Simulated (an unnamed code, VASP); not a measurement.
## AlRh (Al-Rh stack, (111) layers) in two plane-wave programs

Aim: how closely do two programs agree when they are given the same cell, functional and k mesh? Of the first pair: The structure shown is the start of the unnamed-code relaxation below; VASP solves that cell, so the two are compared at the walk's first step.

Calculated with the unnamed code; plane waves, with VASP 6.6.1 beside it; PBEsol.

## Step 1: The structure

The cell holds 2 atoms: 1 Al and 1 Rh. Cell: a = 2.687 Å, b = 2.687 Å, c = 28.188 Å, α = 90.0°, β = 90.0°, γ = 120.0°. It derives from AlRh. Vacuum lies along c. The height across the vacuum is the one that the program set for its solve, not the one typed.

Structure file:

```cif
data_structure
_symmetry_space_group_name_H-M 'P 1'
_symmetry_Int_Tables_number 1
_cell_length_a 2.6870
_cell_length_b 2.6870
_cell_length_c 28.1879
_cell_angle_alpha 90.000
_cell_angle_beta 90.000
_cell_angle_gamma 120.000
_cell_volume 176.25
loop_
_atom_site_label
_atom_site_type_symbol
_atom_site_fract_x
_atom_site_fract_y
_atom_site_fract_z
_atom_site_occupancy
Al1 Al 0.00000 0.00000 0.19512 1
Rh2 Rh 0.33333 0.66667 0.27295 1
```

## Step 2: unnamed code: relaxation, PBEsol

The unnamed code runs on its PAW soft_1 files.

The two programs are compared at the cell with which this relaxation starts, whose forces are those of its first step.

input.yaml reads:

```yaml
crystal:
  lattice:
    - [2.68701, 0.0, 0.0]
    - [-1.3435, 2.32702, 0.0]
    - [0.0, 0.0, 13.19393]
  atoms:
    - { symbol: Al, position: [0.0, 0.0, 0.41685833] }
    - { symbol: Rh, position: [0.33333333, 0.66666667, 0.58314167] }
  periodic: [true, true, false]
kpoints:
  mp_grid: { grid: [9, 9, 1] }
hamiltonian:
  xc: pbesol
  pseudopotentials: { kind: paw, paw: { folder: soft_1 }, xc_functional: pbe }
scf:
  occupations: { method: gaussian, width: 0.1 }
output:
  forces: true
  stress: true
  eigenvalues: true
relax:
  adjacent_minimum: "off"
  f_tol: 0.05
  max_steps: 80
  cell: { stress_2d_tol: 0.02 }
```

Launch:

```
$ dft run input.yaml --threads 4 --pin off --max-ram 12288MiB --backend cpu --events-out ev --progress --plain --runs-dir out
```

Some long numbers in the logs are rounded to 6 decimals here.

Log:

```text
Warning: crystal.periodic: the lattice vector that does not repeat stood 0.000° off the slab's normal, 13.194 Å along it as the deck builds it. The run solves the slab on a vector along the normal, 28.188 Å long, with every atom where it was (on the deck's vector they left 11.00 Å outside them, and the widest stretch free of ions among them is 2.19 Å). A fractional position that the run reports is one of the run's ce [...]
The last accepted step is kept in <dir> (removed where the run ends without a failure and the disk answers)
crystal.periodic: the lattice vector that does not repeat stood 0.000° off the slab's normal, 13.194 Å along it as the deck builds it. The run solves the slab on a vector along the normal, 28.188 Å long, with every atom where it was (on the deck's vector they left 11.00 Å outside them, and the widest stretch free of ions among them is 2.19 Å). A fractional position that the run reports is one of the run's cell, which [...]
Engine: dft, aarch64-unknown-linux-gnu
Pseudopotentials: kind: paw
Pseudopotential: Al, paw, valence charge 3, recommended cutoff 420 eV (normal), soft_1/Al.paw
Pseudopotential: Rh, paw, valence charge 17, recommended cutoff 420 eV (normal), soft_1/Rh.paw
Functional definition: PBEsol
  exchange = pbesol_x
  correlation = pbesol_c
Crystal: 2 atoms, lattice volume = 176.251 Å³
Basis set: ecut = 420 eV, 3497 PW (Γ), exchange–correlation on 36×36×384 points (8 copies of the dense FFT grid, shifted against one another)
Bands: 14, of which v1, the nominal top of the filled ones, is band 10 counted from 1 (9 counted from 0)
Symmetry: 6 space group operations
Space group: P3m1 (ITA 156), of the structure as read, at distance tolerance 5.6e-5 Å
k-points: 12 of 81 (time reversal used)
Non-local potential: Al, projectors of the file, l = 0: 2, l = 1: 2, l = 2: 1
Non-local potential: Rh, projectors of the file, l = 0: 3, l = 1: 2, l = 2: 2, l = 3: 1
PAW form: soft (Blöchl's): semilocal exchange-correlation on the pseudo side does not see the compensation charge
PAW frozen core: Al, regenerated for the run's functional, and the local potential with it (the file was generated under x = pbe(κ = 0.804, μ = 0.219515), c = pbe(β = 0.066725))
PAW frozen core: Rh, regenerated for the run's functional, and the local potential with it (the file was generated under x = pbe(κ = 0.804, μ = 0.219515), c = pbe(β = 0.066725))
PAW one-centre angular grid: Al, 110 points (default); XC on 64 Gauss nodes
PAW one-centre angular grid: Rh, 590 points (default); XC on 64 Gauss nodes
Initial density: superposition of atomic densities (neutral atoms: chi_scale 0, normalization atom)
Initial wavefunctions: pseudopotential atomic-orbital guess
Functional: x = pbesol(κ = 0.804, μ = 0.123457), c = pbesol(β = 0.046)
SCF iter   1: F=—  HF=-6863.529465 eV  |F-HF|=—  |Δ(HF+E_count)|=         —  Δρ=3.74e-2  dr2=4.95e0  ethr=3.10e-3  ⟨swp⟩=13.7  Hψ=1819  notcnv=0
[...]
iter 7 did not close the SCF: its close was put off until two iterations running show no level that it waits for move by more than its bar (scf_convergence_deferred on its scf_iter line)
SCF iter   7: F=-6862.793181 eV  HF=-6862.793181 eV  |F-HF|=7.96e-8  |Δ(HF+E_count)|=   2.17e-7  Δρ=4.94e-6  dr2=1.33e-7  ethr=1.00e-9  ⟨swp⟩=11.4  Hψ=1301  notcnv=0
iter 8 did not close the SCF: its close was put off until two iterations running show no level that it waits for move by more than its bar (scf_convergence_deferred on its scf_iter line)
SCF iter   8: F=-6862.793181 eV  HF=-6862.793181 eV  |F-HF|=2.93e-9  |Δ(HF+E_count)|=   2.19e-8  Δρ=1.28e-6  dr2=1.09e-8  ethr=6.63e-10  ⟨swp⟩=6.0  Hψ=744  notcnv=0
SCF iter   9: F=-6862.793181 eV  HF=-6862.793181 eV  |F-HF|=1.54e-10  |Δ(HF+E_count)|=   9.18e-9  Δρ=9.38e-7  dr2=3.26e-9  ethr=5.45e-11  ⟨swp⟩=5.1  Hψ=801  notcnv=0
SCF 4 converged in 9 iterations: F = -6862.793181 eV  dr2 = 3.26e-9
relax step   4: F+E_penalty+E_count = -6862.79318075 eV  Δ(F+E_penalty+E_count) = -5.312e-3 eV  max|allowed force component| = 3.627e-2 eV/Å  Δτ_max = 0.0088 Å  P = -0.066 N/m  Ω = 180.180 Å³  energy of the carried Pulay correction = -2.164e-4 eV  fix = [c, alpha, beta]  reactions: c -0.000 N/m  (9 SCF iters, dr2 threshold 2.00e-7 eV, accepted)
[...]
relax step   5: F+E_penalty+E_count = -6862.79326641 eV  Δ(F+E_penalty+E_count) = -8.566e-5 eV  max|allowed force component| = 2.898e-3 eV/Å  Δτ_max = 0.0031 Å  P = -0.000 N/m  Ω = 180.323 Å³  energy of the carried Pulay correction = -2.242e-4 eV  fix = [c, alpha, beta]  reactions: c -0.000 N/m  (8 SCF iters, dr2 threshold 7.24e-9 eV, accepted)
[...]
relax step   6: F+E_penalty+E_count = -6862.79350512 eV  Δ(F+E_penalty+E_count) = -2.387e-4 eV  max|allowed force component| = 2.781e-3 eV/Å  Δτ_max = 0.0000 Å  P = +0.003 N/m  Ω = 180.323 Å³  fix = [c, alpha, beta]  reactions: c +0.000 N/m  stress off target by 2.91e-3 N/m on what of the cell is left free  SCF on the basis re-selected at this cell (its energy is not comparable with the rows above)  (9 SCF iters)
basis re-selected at this cell: Δ(F+E_penalty+E_count) = -2.387e-4 eV, ΔP = +0.003 N/m vs the last step (what re-selecting the basis moved, of the pressure what is left beyond the Pulay correction that the steps carried, after the strain that the cell walked since its last selection, with what the two solves' SCF thresholds leave and, on support functions, any second-order correction that the steps lacked; it is no measure of the basis error at this ecutwfc). The dense FFT grid was sized anew with the basis: this SCF ran on 20×20×192 points, the steps before it on 18×18×192, so part of this shift can come from that change (see relax.cell in the input reference). [rest of the remark cut]
SCF converged after 9 iterations
Free energy (F): -6862.793505 eV
Harris-Foulkes:  -6862.793505 eV  (|F-HF|=2.97e-10)
Internal energy: -6862.779850 eV  (E = F + TS)
E sigma→0 (E₀):  -6862.786678 eV
Entropy (-TS):   -0.013655 eV (-6.827 meV/atom)
Fermi energy:    -4.810821 eV
--- Per-component energies (eV) ---
  E_band       = -564.498679
  E_kinetic    = 561.699203
  E_local      = -36579.320030  (includes V_loc(G=0)·N_el)
  E_nonlocal   = 312.389239
  E_hartree    = 17858.448858
  E_xc         = -237.480145
  E_vxc        = -281.204019  (∫ρ·V_xc dr)
  E_paw        = -3998.140998  (= ΣΔE_a)
  E_vpaw       = -294.960939  (= ΣTr[D̂ρ^β])
  E_aug_tail   = 0.000153  (compensation charges beyond the density's cutoff)
  E_ewald      = 15219.328530
  E_core_change = 0.295340  (= ΣΔE_core)
  E_smearing   = -0.013655  (= −TS)
  E_closure    = -0.000000  (closes the sum)
  Σ components = -6862.793505   (vs F -6862.793505, Δ=0.00e0)
--- Forces (eV/Å), atoms counted from 1 ---
  atom   1  Al     0.00000000    -0.00000000    -0.00278088
  atom   2  Rh    -0.00000000     0.00000000     0.00278042
  max |Σ_I F_I| component: 4.63e-7 eV/Å
--- 2D stress c σ (N/m, compression-positive) ---
        0.002910      -0.000000       0.000000
        0.000000       0.002910      -0.000000
        0.000000      -0.000000       0.000000
  P = ½ c Tr σ = 0.0029 N/m
--- Band table (eV; the first three rows and the last of 12) ---
  k-point 0: bands = [... 6 lower, -7.2544, -7.1387, -7.1387, -5.1597, -5.1597, -4.7895, -0.9163, 0.1020]
  k-point 1: bands = [... 6 lower, -7.3800, -7.0639, -6.8302, -6.0771, -5.2497, -3.8166, -0.5652, 0.4295]
  k-point 2: bands = [... 6 lower, -7.6622, -6.9241, -6.4814, -5.9979, -5.4529, -2.5921, 0.4043, 1.3793]
  k-point 11: bands = [... 6 lower, -7.6664, -7.1573, -7.1368, -4.0169, -3.6549, -2.3550, 1.6262, 2.2368]
--- Relaxed structure (5 steps of the walk, 5 accepted, 1 SCFs on fresh bases) ---
  F+E_penalty+E_count = -6862.79350512 eV   max|allowed force component| = 2.781e-3 eV/Å   (the final SCF, on the basis selected at the relaxed cell)
  cell:  # Å, volume = 180.3228 Å³
    - [2.717872, -2.9199062930906457e-6, 0]
    - [-1.358933, 2.353747, 0]
    - [0, 0, 28.187861]
  atoms:
    - { symbol: Al, position: [1.2128410435458101e-18, -1.2777660053556277e-17, 0.200028] }
    - { symbol: Rh, position: [0.333333, 0.666667, 0.268044] }
```

It took 9.5 s on 4 threads of Arm Neoverse V1, shared host; peak memory 0.42 GiB.

## Step 3: VASP: single point, PBEsol, start cell, pair 1

The same cell, functional, mesh and smearing now go to VASP, with its own data sets.

Lines of VASP's logs that name or quote its potential files are left out.

INCAR reads:

```
SYSTEM = AlRh
PREC = Accurate
ENCUT = 400
EDIFF = 1E-06
NELM = 120
ISMEAR = 0
SIGMA = 0.1
LREAL = .FALSE.
ALGO = Normal
GGA = PS
NBANDS = 15
LASPH = .TRUE.
LORBIT = 11
LWAVE = .FALSE.
LCHARG = .FALSE.
ISIF = 2
LDIPOL = .TRUE.
IDIPOL = 3
DIPOL = 0.5 0.5 0.234
LVHAR = .TRUE.
GGA_COMPAT = .FALSE.
NELMDL = -8
KPAR = 2
```

POSCAR reads:

```
AlRh
1.0
    2.6870110000     -0.0000030000      0.0000000000
   -1.3435030000      2.3270210000      0.0000000000
    0.0000000000      0.0000000000     28.1878610000
Al Rh
1 1
Direct
    0.0000000000      0.0000000000      0.1951194523
    0.3333333858      0.6666665234      0.2729518923
```

KPOINTS reads:

```
Automatic mesh
0
Gamma
9 9 1
0 0 0
```

The projector-augmented-wave data sets are Al and Rh_pv (PBE family, release 64).

Launch:

```
$ mpirun -np 2 vasp_std
```

Log:

```text
[banner, memory and clock lines left out]
running    2 mpi-ranks, on    1 nodes
 distrk:  each k-point on    1 cores,    2 groups
 distr:  one band on    1 cores,    1 groups

 POSCAR found type information on POSCAR AlRh
 POSCAR found :  2 types and       2 ions
|                                                                             |
|               ----> ADVICE to this user running VASP <----                  |
|                                                                             |
|     You enforced a specific xc type in the INCAR file but a different       |
|     [... a line on the potential file left out ...]
|     I HOPE YOU KNOW WHAT YOU ARE DOING!                                     |
|                                                                             |

 LDA part: xc-table for (Slater+PW92), standard interpolation
 POSCAR, INCAR and KPOINTS ok, starting setup
 FFT: planning ... GRIDC
 FFT: planning ... GRID_SOFT
 FFT: planning ... GRID
 WAVECAR not read
 entering main loop
       N       E                     dE             d eps       ncg     rms          rms(c)
DAV:   1     0.657271191896E+02    0.65727E+02   -0.87524E+03   488   0.734E+02
DAV:   2    -0.102317323621E+02   -0.75959E+02   -0.73393E+02   458   0.193E+02
DAV:   3    -0.123995243121E+02   -0.21678E+01   -0.20351E+01   458   0.314E+01
DAV:   4    -0.124316205768E+02   -0.32096E-01   -0.32074E-01   565   0.423E+00
DAV:   5    -0.124319933542E+02   -0.37278E-03   -0.37274E-03   513   0.330E-01
DAV:   6    -0.124320172922E+02   -0.23938E-04   -0.23938E-04   569   0.615E-02
DAV:   7    -0.124320177044E+02   -0.41219E-06   -0.41206E-06   453   0.645E-03
DAV:   8    -0.124320177345E+02   -0.30145E-07   -0.30040E-07   393   0.153E-03    0.860E+00
DAV:   9    -0.123371369265E+02    0.94881E-01   -0.54974E+00   437   0.211E+01    0.521E+00
DAV:  10    -0.120874843266E+02    0.24965E+00   -0.81036E+00   451   0.167E+01    0.466E+00
DAV:  11    -0.115398973306E+02    0.54759E+00   -0.13655E+00   444   0.966E+00    0.848E-01
DAV:  12    -0.115360846276E+02    0.38127E-02   -0.51475E-02   411   0.140E+00    0.595E-01
DAV:  13    -0.115279006816E+02    0.81839E-02   -0.73350E-03   437   0.814E-01    0.274E-01
DAV:  14    -0.115253854088E+02    0.25153E-02   -0.23105E-03   437   0.388E-01    0.108E-01
[...]
DAV:  19    -0.115260330747E+02   -0.21672E-03   -0.14271E-05   409   0.216E-02    0.474E-03
DAV:  20    -0.115260972995E+02   -0.64225E-04   -0.14588E-05   409   0.127E-02    0.311E-03
DAV:  21    -0.115261375774E+02   -0.40278E-04   -0.33458E-06   375   0.803E-03    0.183E-03
DAV:  22    -0.115261846805E+02   -0.47103E-04   -0.25544E-06   375   0.515E-03    0.893E-04
DAV:  23    -0.115262140993E+02   -0.29419E-04   -0.17685E-06   361   0.349E-03    0.522E-04
DAV:  24    -0.115262226162E+02   -0.85170E-05   -0.24383E-07   327   0.139E-03    0.384E-04
DAV:  25    -0.115262278530E+02   -0.52368E-05   -0.19478E-07   327   0.140E-03    0.272E-04
DAV:  26    -0.115262284076E+02   -0.55461E-06   -0.12974E-08   348   0.535E-04
   1 F= -.11526228E+02 E0= -.11521380E+02  d E =-.969672E-02
```

From OUTCAR (step 3):

```text
ion  position               nearest neighbor table
   1  0.000  0.000  0.195-   2 2.69   2 2.69   2 2.69
   2  0.333  0.667  0.273-   1 2.69   1 2.69   1 2.69

  LATTYP: Found a hexagonal cell.
 ALAT       =     2.6870110000
 C/A-ratio  =    10.4904151862

 Subroutine GETGRP returns: Found  6 space group operations
 (whereof  6 operations were pure point group operations)

The static configuration has the point symmetry C_3v.

 Found     12 irreducible k-points:

   k-points           NKPTS =     12   k-points in BZ     NKDIM =     12   number of bands    NBANDS=     15

   dimension x,y,z NGX =    18 NGY =   18 NGZ =  192
   dimension x,y,z NGXF=    36 NGYF=   36 NGZF=  384

   ENCUT  =  400.0 eV  29.40 Ry    5.42 a.u.   4.38  4.38 45.97*2*pi/ulx,y,z

   NELECT =      18.0000    total number of electrons

 k-points in reciprocal lattice and weights: Automatic mesh
   0.00000000  0.00000000  0.00000000       0.012
   0.11111111  0.00000000  0.00000000       0.074
   0.22222222  0.00000000  0.00000000       0.074
   0.33333333  0.00000000  0.00000000       0.074
   0.44444444  0.00000000  0.00000000       0.074
   0.11111111  0.11111111  0.00000000       0.074
   0.22222222  0.11111111  0.00000000       0.148
   0.33333333  0.11111111  0.00000000       0.148
   0.44444444  0.11111111  0.00000000       0.074
   0.22222222  0.22222222  0.00000000       0.074
   0.33333333  0.22222222  0.00000000       0.148
   0.33333333  0.33333333  0.00000000       0.025

 dipolmoment           0.000000      0.000000      0.029837 electrons x Angstroem

 average (electrostatic) potential at core
       1 -82.4315       2 -84.2409

 E-fermi :  -2.4854

 k-point     1 :       0.0000    0.0000    0.0000
  band No.  band energies     occupation
    ...
      5      -7.8488      2.00000
      6      -5.2204      2.00000
      7      -4.6702      2.00000
      8      -4.6702      2.00000
      9      -2.5171      1.34593
     10      -2.4084      0.27570
     11      -2.4084      0.27570
     12       1.1023      0.00000
     13       2.1706      0.00000
     14       2.7255      0.00000
    ...

 k-point     2 :       0.1111    0.0000    0.0000
  band No.  band energies     occupation
    ...
      6      -5.0407      2.00000
      7      -4.8840      2.00000
      8      -4.3504      2.00000
      9      -3.4433      2.00000
     10      -2.4964      1.12306
     11      -1.4923      0.00000
     12       1.5049      0.00000
     13       2.5129      0.00000
     14       3.0519      0.00000
     15       3.2013      0.00000

 k-point     3 :       0.2222    0.0000    0.0000
  band No.  band energies     occupation
    ...
      6      -5.0881      2.00000
      7      -4.5835      2.00000
      8      -4.1174      2.00000
      9      -3.4727      2.00000
     10      -2.7103      1.99852
     11      -0.3972      0.00000
     12       2.5729      0.00000
     13       3.5207      0.00000
     14       3.9947      0.00000
     15       4.2343      0.00000

  Total       -1.2754076     -1.2754073     -2.4762668      0.0000001     -0.0000000      0.0000000
  in kB      -11.5938585    -11.5938557    -22.5100485      0.0000005     -0.0000000      0.0000000
  external PRESSURE =     -15.2325876 kB  Pullay stress =       0.0000000 kB

  energy-cutoff  :      400.00
  volume of cell :      176.25
      direct lattice vectors                 reciprocal lattice vectors
     2.687011000 -0.000003000  0.000000000     0.372160979  0.214866730  0.000000000
    -1.343503000  2.327021000  0.000000000     0.000000480  0.429734259  0.000000000
     0.000000000  0.000000000 28.187861000     0.000000000  0.000000000  0.035476264

 POSITION                                       TOTAL-FORCE (eV/Angst)
 -----------------------------------------------------------------------------------
      0.00000      0.00000      5.50000         0.000000     -0.000000      1.078784
      0.00000      1.55135      7.69393        -0.000000      0.000000     -1.078784
 -----------------------------------------------------------------------------------
    total drift:                               -0.000348      0.000349     -0.000484

  FREE ENERGIE OF THE ION-ELECTRON SYSTEM (eV)
  ---------------------------------------------------
  free  energy   TOTEN  =       -11.5262284076 eV

  energy  without entropy=      -11.5165316923  energy(sigma->0) =      -11.52138005

 vacuum level on the upper side and lower side of the slab         2.886         2.022

 total charge
# of ion       s       p       d       tot
------------------------------------------
    1        0.421   0.359   0.000   0.780
    2        0.403   6.212   7.133  13.747
--------------------------------------------------
tot          0.824   6.571   7.133  14.527

[... 3 further parts left out ...]
```

The PAW data sets were made with PBE, which is usual practice but a small mismatch for other functionals.

## Step 4: Comparison

Known differences besides the potentials themselves: the unnamed code cuts the interaction across the vacuum, VASP repeats the sheet with a dipole correction (LDIPOL); the data sets hold 20 valence electrons in the unnamed code (on its PAW soft_1 files) and 18 in VASP; the cutoff is 420 eV in the unnamed code and 400 eV in VASP; the unnamed code makes its cores anew for this functional, VASP keeps those of its PBE data sets. Total energies have different zeros and are not compared.

Forces (eV/Å; atoms numbered as in POSCAR):

```csv
atom,"unnamed code x, y, z","VASP x, y, z"
Al1,"0.000, 0.000, 1.089","0.000, 0.000, 1.079"
Rh2,"0.000, 0.000, -1.089","0.000, 0.000, -1.079"
```

The forces differ by 5.7 meV/Å r.m.s., which is 0.9 % of the r.m.s. force of 0.623 eV/Å (both taken over all components). Where the cell holds vacuum, a pressure given here is an average over it and none of the material.

## Step 5: unnamed code: relaxation, PBEsol

This run makes the geometry at which the two programs are then compared.

The structure compared here is the end of the unnamed-code relaxation.

This is the run of step 2 again, met here at its other cell.

(Continued in part 2 of 2.)

[Lines on the potential files, build, host, timing and source positions are cut from VASP's logs without a mark.]

[Logs are printed without paths, hosts, clocks, repeated set-up lines and the standing remarks that a program may print on its own settings, such as how far it seeks lower states.]

[Hosts, paths, dates, database ids (printed as entryN), source tags and the programs' standing remarks are cut or masked in the printed files.]

[VASP runs that did not converge can be left out without a line of their own.]
